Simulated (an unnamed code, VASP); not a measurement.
# Os (dimer Os chain) in two plane-wave programs, part 2 of 2

Wanted: the spread between two codes on one cell, functional and k mesh. Of the first pair: The structure shown is the start of the unnamed-code relaxation below; VASP solves that cell, so the two are compared at the walk's first step.

VASP 6.6.1 and the unnamed code.

So far: Starting point; the unnamed code: relaxation, PBE; VASP: single point, PBE, start cell, pair 1.

## Step 3: VASP: single point, PBE, start cell, pair 1 (continued)

Level of this step: PBE, zero-moment start; plane waves and PAW (Os) (VASP).

Numbers of over 12 decimals in the logs are rounded to 6 here.

Parts of OUTCAR (step 3):

```text
ion  position               nearest neighbor table
   1  0.500  0.500  0.000-   2 2.46   2 3.01
   2  0.500  0.500  0.450-   1 2.46   1 3.01

  LATTYP: Found a simple tetragonal cell.
 ALAT       =     7.5000000000
 C/A-ratio  =     0.7296000000

 Subroutine GETGRP returns: Found 16 space group operations
 (whereof  8 operations were pure point group operations)

The static configuration has the point symmetry C_4v.
 The point group associated with its full space group is D_4h.

 Found      8 irreducible k-points:

   k-points           NKPTS =      8   k-points in BZ     NKDIM =      8   number of bands    NBANDS=     15

   dimension x,y,z NGX =    56 NGY =   56 NGZ =   42
   dimension x,y,z NGXF=   112 NGYF=  112 NGZF=   84

   ENCUT  =  520.0 eV  38.22 Ry    6.18 a.u.  13.95 13.95 10.17*2*pi/ulx,y,z

   NELECT =      16.0000    total number of electrons

 k-points in reciprocal lattice and weights: Automatic mesh
   0.00000000  0.00000000  0.00000000       0.067
   0.00000000  0.00000000  0.06666667       0.133
   0.00000000  0.00000000  0.13333333       0.133
   0.00000000  0.00000000  0.20000000       0.133
   0.00000000  0.00000000  0.26666667       0.133
   0.00000000  0.00000000  0.33333333       0.133
   0.00000000  0.00000000  0.40000000       0.133
   0.00000000  0.00000000  0.46666667       0.133

 average (electrostatic) potential at core
       1 -55.7548       2 -55.7548

 E-fermi :  -4.0942

 spin component 1
 k-point     1 :       0.0000    0.0000    0.0000
  band No.  band energies     occupation
    ...
      2      -6.3873      1.00000
      3      -6.3873      1.00000
      4      -5.4129      1.00000
      5      -4.7963      1.00000
      6      -4.7862      1.00000
      7      -3.9844      0.10017
      8      -3.9830      0.09761
      9      -3.6649      0.00019
     10      -2.8535      0.00000
     11      -2.8535      0.00000
    ...

 k-point     2 :       0.0000    0.0000    0.0667
  band No.  band energies     occupation
    ...
      2      -6.3676      1.00000
      3      -6.3676      1.00000
      4      -5.4013      1.00000
      5      -4.7902      1.00000
      6      -4.7801      1.00000
      7      -3.9919      0.11452
      8      -3.9904      0.11140
      9      -3.6846      0.00028
     10      -2.9304      0.00000
     11      -2.9304      0.00000
    ...

 k-point     3 :       0.0000    0.0000    0.1333
  band No.  band energies     occupation
    ...
      2      -6.3091      1.00000
      3      -6.3091      1.00000
      4      -5.3674      1.00000
      5      -4.7721      1.00000
      6      -4.7624      1.00000
      7      -4.0137      0.16670
      8      -4.0118      0.16154
      9      -3.7416      0.00086
     10      -3.1304      0.00000
     11      -3.1304      0.00000
    ...

 k-point     4 :       0.0000    0.0000    0.2000
  band No.  band energies     occupation
    ...
      2      -6.2151      1.00000
      3      -6.2151      1.00000
      4      -5.3133      1.00000
      5      -4.7435      1.00000
      6      -4.7343      1.00000
      7      -4.0479      0.28372
      8      -4.0455      0.27403
      9      -3.8300      0.00504
     10      -3.3979      0.00000
     11      -3.3979      0.00000
    ...

 k-point     5 :       0.0000    0.0000    0.2667
  band No.  band energies     occupation
    ...
      2      -6.0913      1.00000
      3      -6.0913      1.00000
      4      -5.2438      1.00000
      5      -4.7068      1.00000
      6      -4.6983      0.99999
      7      -4.0909      0.48370
      8      -4.0878      0.46817
      9      -3.9414      0.04501
     10      -3.6887      0.00030
     11      -3.6887      0.00030
    ...

 k-point     6 :       0.0000    0.0000    0.3333
  band No.  band energies     occupation
    ...
      4      -5.1682      1.00000
      5      -4.6662      0.99999
      6      -4.6586      0.99999
      7      -4.1375      0.70414
      8      -4.1336      0.68741
      9      -4.0807      0.43279
     10      -3.9692      0.07594
     11      -3.9692      0.07594
     12      -3.8000      0.00278
     13       0.2175      0.00000
    ...

  Total       -0.3106707     -0.3106707    -20.7869849      0.0000000      0.0000000      0.0000000
  in kB       -1.6171198     -1.6171198   -108.2015461      0.0000000      0.0000000      0.0000000
  external PRESSURE =     -37.1452619 kB  Pullay stress =       0.0000000 kB

  energy-cutoff  :      520.00
  volume of cell :      307.80
      direct lattice vectors                 reciprocal lattice vectors
     7.500000000  0.000000000  0.000000000     0.133333333  0.000000000  0.000000000
     0.000000000  7.500000000  0.000000000     0.000000000  0.133333333  0.000000000
     0.000000000  0.000000000  5.472000000     0.000000000  0.000000000  0.182748538

 POSITION                                       TOTAL-FORCE (eV/Angst)
 -----------------------------------------------------------------------------------
      3.75000      3.75000      0.00000        -0.000000      0.000000      2.949193
      3.75000      3.75000      2.46240         0.000000      0.000000     -2.949193
 -----------------------------------------------------------------------------------
    total drift:                                0.000000      0.000000      0.000002

  FREE ENERGIE OF THE ION-ELECTRON SYSTEM (eV)
  ---------------------------------------------------
  free  energy   TOTEN  =       -10.0641904603 eV

  energy  without entropy=       -9.9249416855  energy(sigma->0) =       -9.99456607

 total charge
# of ion       s       p       d       tot
------------------------------------------
    1        0.628   0.126   5.765   6.518
    2        0.628   0.126   5.765   6.518
--------------------------------------------------
tot          1.255   0.252  11.530  13.037

 magnetization (x)
# of ion       s       p       d       tot
------------------------------------------
    1        0.000   0.000   0.000   0.000
    2        0.000   0.000   0.000   0.000
--------------------------------------------------
tot          0.000   0.000   0.000   0.000

[... 6 further parts left out ...]
```

## Step 4: Comparison

Known differences besides the potentials themselves: the data sets hold 32 valence electrons in the unnamed code (on its default PAW (the set named soft_2) files) and 16 in VASP; the cutoff is 420 eV in the unnamed code and 520 eV in VASP. Total energies have different zeros and are not compared.

Forces (eV/Å; atoms numbered as in POSCAR):

| atom | unnamed code x, y, z | VASP x, y, z |
| --- | --- | --- |
| Os1 | 0.000, 0.000, 2.047 | 0.000, 0.000, 2.949 |
| Os2 | 0.000, 0.000, -2.047 | 0.000, 0.000, -2.949 |

The forces differ by 521 meV/Å r.m.s., which is 30.6 % of the r.m.s. force of 1.703 eV/Å (both taken over all components). At the cell compared the moments add up to 5.55 μB in the unnamed code and 0.00 μB in VASP, so unlike magnetic states are compared.

## Step 5: unnamed code: relaxation, PBE

This run makes the geometry at which the two programs are then compared. The cell compared in this pair holds 252.36 Å³, against 307.80 Å³ for the pair before.

The structure compared here is the end of the unnamed-code relaxation.

This is the run of step 2 again, met here at its other cell.

## Step 6: VASP: single point, PBE, cell relaxed in part, pair 2

The same cell, functional, mesh and smearing now go to VASP, with its own data sets.

Contents of INCAR:

```
SYSTEM = Os
PREC = Accurate
ENCUT = 600
EDIFF = 1E-06
NELM = 200
ISMEAR = -1
SIGMA = 0.05
LREAL = .FALSE.
ALGO = Normal
GGA = PE
NBANDS = 15
ISPIN = 2
MAGMOM = -0 -0
LASPH = .TRUE.
LMAXMIX = 4
LORBIT = 11
LWAVE = .FALSE.
LCHARG = .FALSE.
ISIF = 2
GGA_COMPAT = .FALSE.
```

Contents of POSCAR:

```
Os
1.0
    7.5000000000      0.0000000000      0.0000000000
    0.0000000000      7.5000000000      0.0000000000
    0.0000000000      0.0000000000      4.4864354918
Os
2
Direct
    0.5000000000      0.5000000000      0.9749904016
    0.5000000000      0.5000000000      0.4750095984
```

Contents of KPOINTS:

```
Automatic mesh
0
Gamma
1 1 15
0 0 0
```

The projector-augmented-wave data sets are Os (PBE family, release 64).

On the command line:

```bash
> mpirun -np 1 vasp_std
```

Output:

```text
[... set-up lines as in an earlier step ...]
 entering main loop
       N       E                     dE             d eps       ncg     rms          rms(c)
DAV:   1     0.917347173821E+02    0.91735E+02   -0.51108E+03   480   0.836E+02
DAV:   2     0.574308707245E+00   -0.91160E+02   -0.76312E+02   750   0.165E+02
DAV:   3    -0.129012171074E+02   -0.13476E+02   -0.12763E+02   648   0.690E+01
DAV:   4    -0.131684076449E+02   -0.26719E+00   -0.26623E+00   565   0.125E+01
[...]
DAV:  13    -0.127295003327E+02   -0.34907E-05   -0.18887E-06   480   0.103E-02    0.328E-03
DAV:  14    -0.127295021454E+02   -0.18127E-05   -0.75241E-07   352   0.772E-03    0.185E-03
DAV:  15    -0.127295027907E+02   -0.64527E-06   -0.36260E-07   352   0.482E-03
   1 F= -.12729503E+02 E0= -.12709670E+02  d E =-.396665E-01  mag=     0.0000
```

Hardware: 1 MPI rank of Intel Xeon Platinum 8559C (Emerald Rapids), shared host.

From OUTCAR (step 6):

```text
  Total       -0.2291417     -0.2291417     -1.3356482      0.0000000      0.0000000      0.0000000
  in kB       -1.4547578     -1.4547578     -8.4796651      0.0000000      0.0000000      0.0000000
  external PRESSURE =      -3.7963935 kB  Pullay stress =       0.0000000 kB

 POSITION                                       TOTAL-FORCE (eV/Angst)
 -----------------------------------------------------------------------------------
      3.75000      3.75000      4.37423         0.000000     -0.000000      0.001770
      3.75000      3.75000      2.13110         0.000000      0.000000     -0.001770
 -----------------------------------------------------------------------------------
    total drift:                                0.000000      0.000000      0.000004

  FREE ENERGIE OF THE ION-ELECTRON SYSTEM (eV)
  ---------------------------------------------------
  free  energy   TOTEN  =       -12.7295027907 eV

  energy  without entropy=      -12.6898362989  energy(sigma->0) =      -12.70966954

 magnetization (x)
# of ion       s       p       d       tot
------------------------------------------
    1       -0.000  -0.000   0.000   0.000
    2       -0.000  -0.000   0.000   0.000
--------------------------------------------------
tot         -0.000  -0.000   0.000   0.000

[... 1 part as in an earlier step ...]

[... 2 further parts left out ...]
[key lines of the parts left out:]
E-fermi :  -3.7664
```

## Step 7: Side by side

What differs besides the data sets and the points named for the pairs above, as far as they apply: the data sets hold 32 valence electrons in the unnamed code (on its default PAW (the set named soft_2) files) and 16 in VASP; the cutoff is 420 eV in the unnamed code and 600 eV in VASP; the unnamed code's pressure holds a Pulay correction, VASP's none. Total energies have different zeros and are not compared.

The two programs side by side:

| quantity | unnamed code | VASP | difference |
| --- | --- | --- | --- |
| pressure (GPa) | -0.10 | -0.38 | +0.28 |

## Step 8: Summary of results

```yaml
r_m_s_force_difference_single_point_pbe_start_cell_pair_1: 31 % of the r.m.s. force
difference_in_pressure_single_point_pbe_cell_relaxed_in_part_pair_2: 0.28 GPa
```

What this shows: The r.m.s. force difference is 31 % of the r.m.s. force (single point, PBE, start cell, pair 1), beyond the 3 % picked in this series as the mark of a large difference. The data sets hold unlike numbers of valence electrons (32 in the unnamed code and 16 in VASP), so part of the differences may come from the potentials. The single point, PBE, start cell, pair 1 pair compares unlike magnetic states, so its differences don't measure the programs. What causes the difference of the single point, PBE, start cell, pair 1 pair stays open here. How closely two codes agree says nothing of how well the functional describes the real material.

## Correction: starting moments of zero

VASP's single point of Os at PBE with ENCUT = 520 has spin switched on, but MAGMOM is zero on every atom. Nothing then tells the two spins apart, so the run stays without moments even where a magnetic state lies lower. The unnamed code's run on that cell started from moments and kept them.

Below, "first run" is VASP's single point of Os at PBE with ENCUT = 520. The reruns start from two sizes of moment. Changes from the first run's INCAR to the rerun's:

```diff
-NELM = 200
+NELM = 400
-NBANDS = 15
+NBANDS = 19
-MAGMOM = -0 -0
+MAGMOM = 2*3
```

Started by `mpirun -np 1 vasp_std`, the last run ends with:

```text
DAV:  15    -0.109927224549E+02   -0.11238E-04   -0.37921E-05   635   0.313E-02    0.566E-03
DAV:  16    -0.109927277045E+02   -0.52496E-05   -0.15552E-05   617   0.225E-02    0.232E-03
DAV:  17    -0.109927285481E+02   -0.84358E-06   -0.25216E-06   647   0.117E-02
   1 F= -.10992729E+02 E0= -.10981927E+02  d E =-.216029E-01  mag=     5.5016
```

The runs side by side:

| run | MAGMOM | energy (eV) | moment of the cell (μB) | largest force (eV/Å) |
| --- | --- | --- | --- | --- |
| first run | -0 -0 | -9.9946 | 0.000 | 2.949 |
| the same again | -0 -0 | -9.9946 | 0.000 | 2.949 |
| test | 2*1.5 | -10.9819 | 5.502 | 2.129 |
| rerun | 2*3 | -10.9819 | 5.502 | 2.129 |

The first run was on 1 MPI rank of Intel Xeon Platinum 8559C (Emerald Rapids), shared host. The later ones used another build of VASP 6.6.1, on AMD EPYC (Zen 3 and Zen 4) in virtual machines on shared hosts, so their times compare only roughly.

Both starts reach the same state. The energy goes from -9.9946 to -10.9819 eV, the moment of the cell goes from 0.000 to 5.502 μB and the largest force goes from 2.949 to 2.129 eV/Å (-27.8 %). So the first pair compared a magnetic state with a non-magnetic one, and its differences don't measure the programs.

The r.m.s. difference from the unnamed code's forces goes from 520 to 47 meV/Å.

[Lines on the potential files, build, host, timing and source positions are cut from VASP's logs without a mark.]

[Logs are printed without paths, hosts, clocks, repeated set-up lines and the standing remarks that a program may print on its own settings, such as how far it seeks lower states.]

[Hosts, paths, dates, database ids (printed as entryN), source tags and the programs' standing remarks are cut or masked in the printed files.]

[VASP runs that did not converge can be left out without a line of their own.]
